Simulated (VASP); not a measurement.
InSb4: relaxation of cell and atoms with PBE

InSb4:

```
In Sb
1.0
    -3.46311    3.46311    3.46311
     3.46311   -3.46311    3.46311
     3.46311    3.46311   -3.46311
In Sb
1 4
Cartesian
  0.0000 0.0000 0.0000
  1.7316 1.7316 1.7316
  1.7316 1.7316 -1.7316
  1.7316 -1.7316 1.7316
  -1.7316 1.7316 1.7316
```

```json
{
  "Program": "VASP 6.6.1",
  "Task": "relaxation of cell and atoms",
  "Functional": "PBE",
  "Potentials or basis": "VASP PAW PBE potentials, release 64 (In_d, Sb)",
  "Cutoff": "600 eV",
  "k mesh": "4 × 4 × 4",
  "Occupations": "gaussian, width 0.1 eV",
  "Spin": "no spin polarisation",
  "Dipole correction": "no",
  "Further INCAR settings": "ALGO = Normal; EDIFF = 1e-07; IBRION = 2; EDIFFG = -0.04; NSW = 90; ISIF = 3"
}
```

The relaxed volume is 32.78 Å³/atom, the relaxed cell is a = 5.971 Å, b = 5.971 Å, c = 5.971 Å, α = 109.47°, β = 109.47°, γ = 109.47° and the space group after relaxing (to 0.05 Å) is Im-3m (No. 229). The energy gained by relaxing is 0.4 meV/atom and the ionic steps are 2. The pressure after relaxing is 0.2 GPa.

Step by step:
| step | energy change (eV) | largest force (eV/Å) | pressure (GPa) | volume (Å³) |
| --- | --- | --- | --- | --- |
| 1 | 0.0000 | 0.0000 | -0.45 | 166.13 |
| 2 | -0.0021 | 0.0000 | 0.16 | 163.89 |

Final structure:
```cif
data_structure
_symmetry_space_group_name_H-M 'P 1'
_symmetry_Int_Tables_number 1
_cell_length_a 5.9711
_cell_length_b 5.9711
_cell_length_c 5.9711
_cell_angle_alpha 109.471
_cell_angle_beta 109.471
_cell_angle_gamma 109.471
_cell_volume 163.89
loop_
_atom_site_label
_atom_site_type_symbol
_atom_site_fract_x
_atom_site_fract_y
_atom_site_fract_z
_atom_site_occupancy
In1 In 0.00000 0.00000 0.00000 1
Sb1 Sb 0.50000 0.50000 0.50000 1
Sb2 Sb 0.00000 0.00000 0.50000 1
Sb3 Sb 0.00000 0.50000 0.00000 1
Sb4 Sb 0.50000 0.00000 0.00000 1
```

Levels at points of the mesh, in eV from the Fermi level:
| k point | band 14 | band 15 | band 16 | band 17 | band 18 | band 19 |
| --- | --- | --- | --- | --- | --- | --- |
| (0.00, 0.00, 0.00) | -2.80 | -2.80 | -2.80 | 1.49 | 1.49 | 1.49 |
| (0.50, 0.00, 0.00) | -1.24 | -1.19 | -1.18 | -0.30 | 0.04 | 0.33 |
| (0.50, 0.50, 0.50) | -1.73 | -1.73 | 2.15 | 2.15 | 2.15 | 2.81 |

Run time: 2.3 min on 1 thread of AMD EPYC 7R13 Processor (Zen 3), with other jobs on the host, peak memory 0.31 GiB.

Caveat: the bands computed are all filled at some k points, so no gap is given; spin-orbit coupling is left out, which moves the levels of the heavy elements.

A second look at the settings:

The output of the VASP run above holds a warning:

```
Your highest band is occupied at some k-points! Unless you are
performing a calculation for an insulator or semiconductor, without
unoccupied bands, you have included TOO FEW BANDS!! Please increase
the parameter NBANDS in file INCAR to ensure that the highest band
is unoccupied at all k-points. It is always recommended to include
a few unoccupied bands to accelerate the convergence of
molecular-dynamics runs (even for insulators or semiconductors),
since the presence of unoccupied bands improves wavefunction
prediction and helps to suppress 'band-crossings'.
```

With 20 bands the highest one wasn't always empty. A run without an empty band can't tell whether further states should be occupied, and if they should, its results are off.

So the calculation was run again with this line in the INCAR, all else as before:

```
NBANDS = 28
```

The warning no longer appears.

|  | first run | second run |
| --- | --- | --- |
| energy per atom, σ → 0 (eV) | -3.4822 | -3.4885 |
| relaxed volume per atom (Å³) | 32.78 | 32.77 |
| relaxed length of the first cell vector (Å) | 5.971 | 5.971 |

With the change the energy per atom falls by 0.0063 eV. As far as this setting goes, the second run's values are the better ones. The other settings and the input cell are as before, and weren't tested.

Both runs used VASP 6.6.1, the later one in a build with local bug fixes that don't change this comparison. The second took 63 s on one core of an Intel Xeon 6975P-C, on a shared host.

The calculation was launched with:

```sh
cat potpaw_PBE.64/In_d/POTCAR potpaw_PBE.64/Sb/POTCAR > POTCAR
mpirun -np 1 vasp_std > vasp.out
```
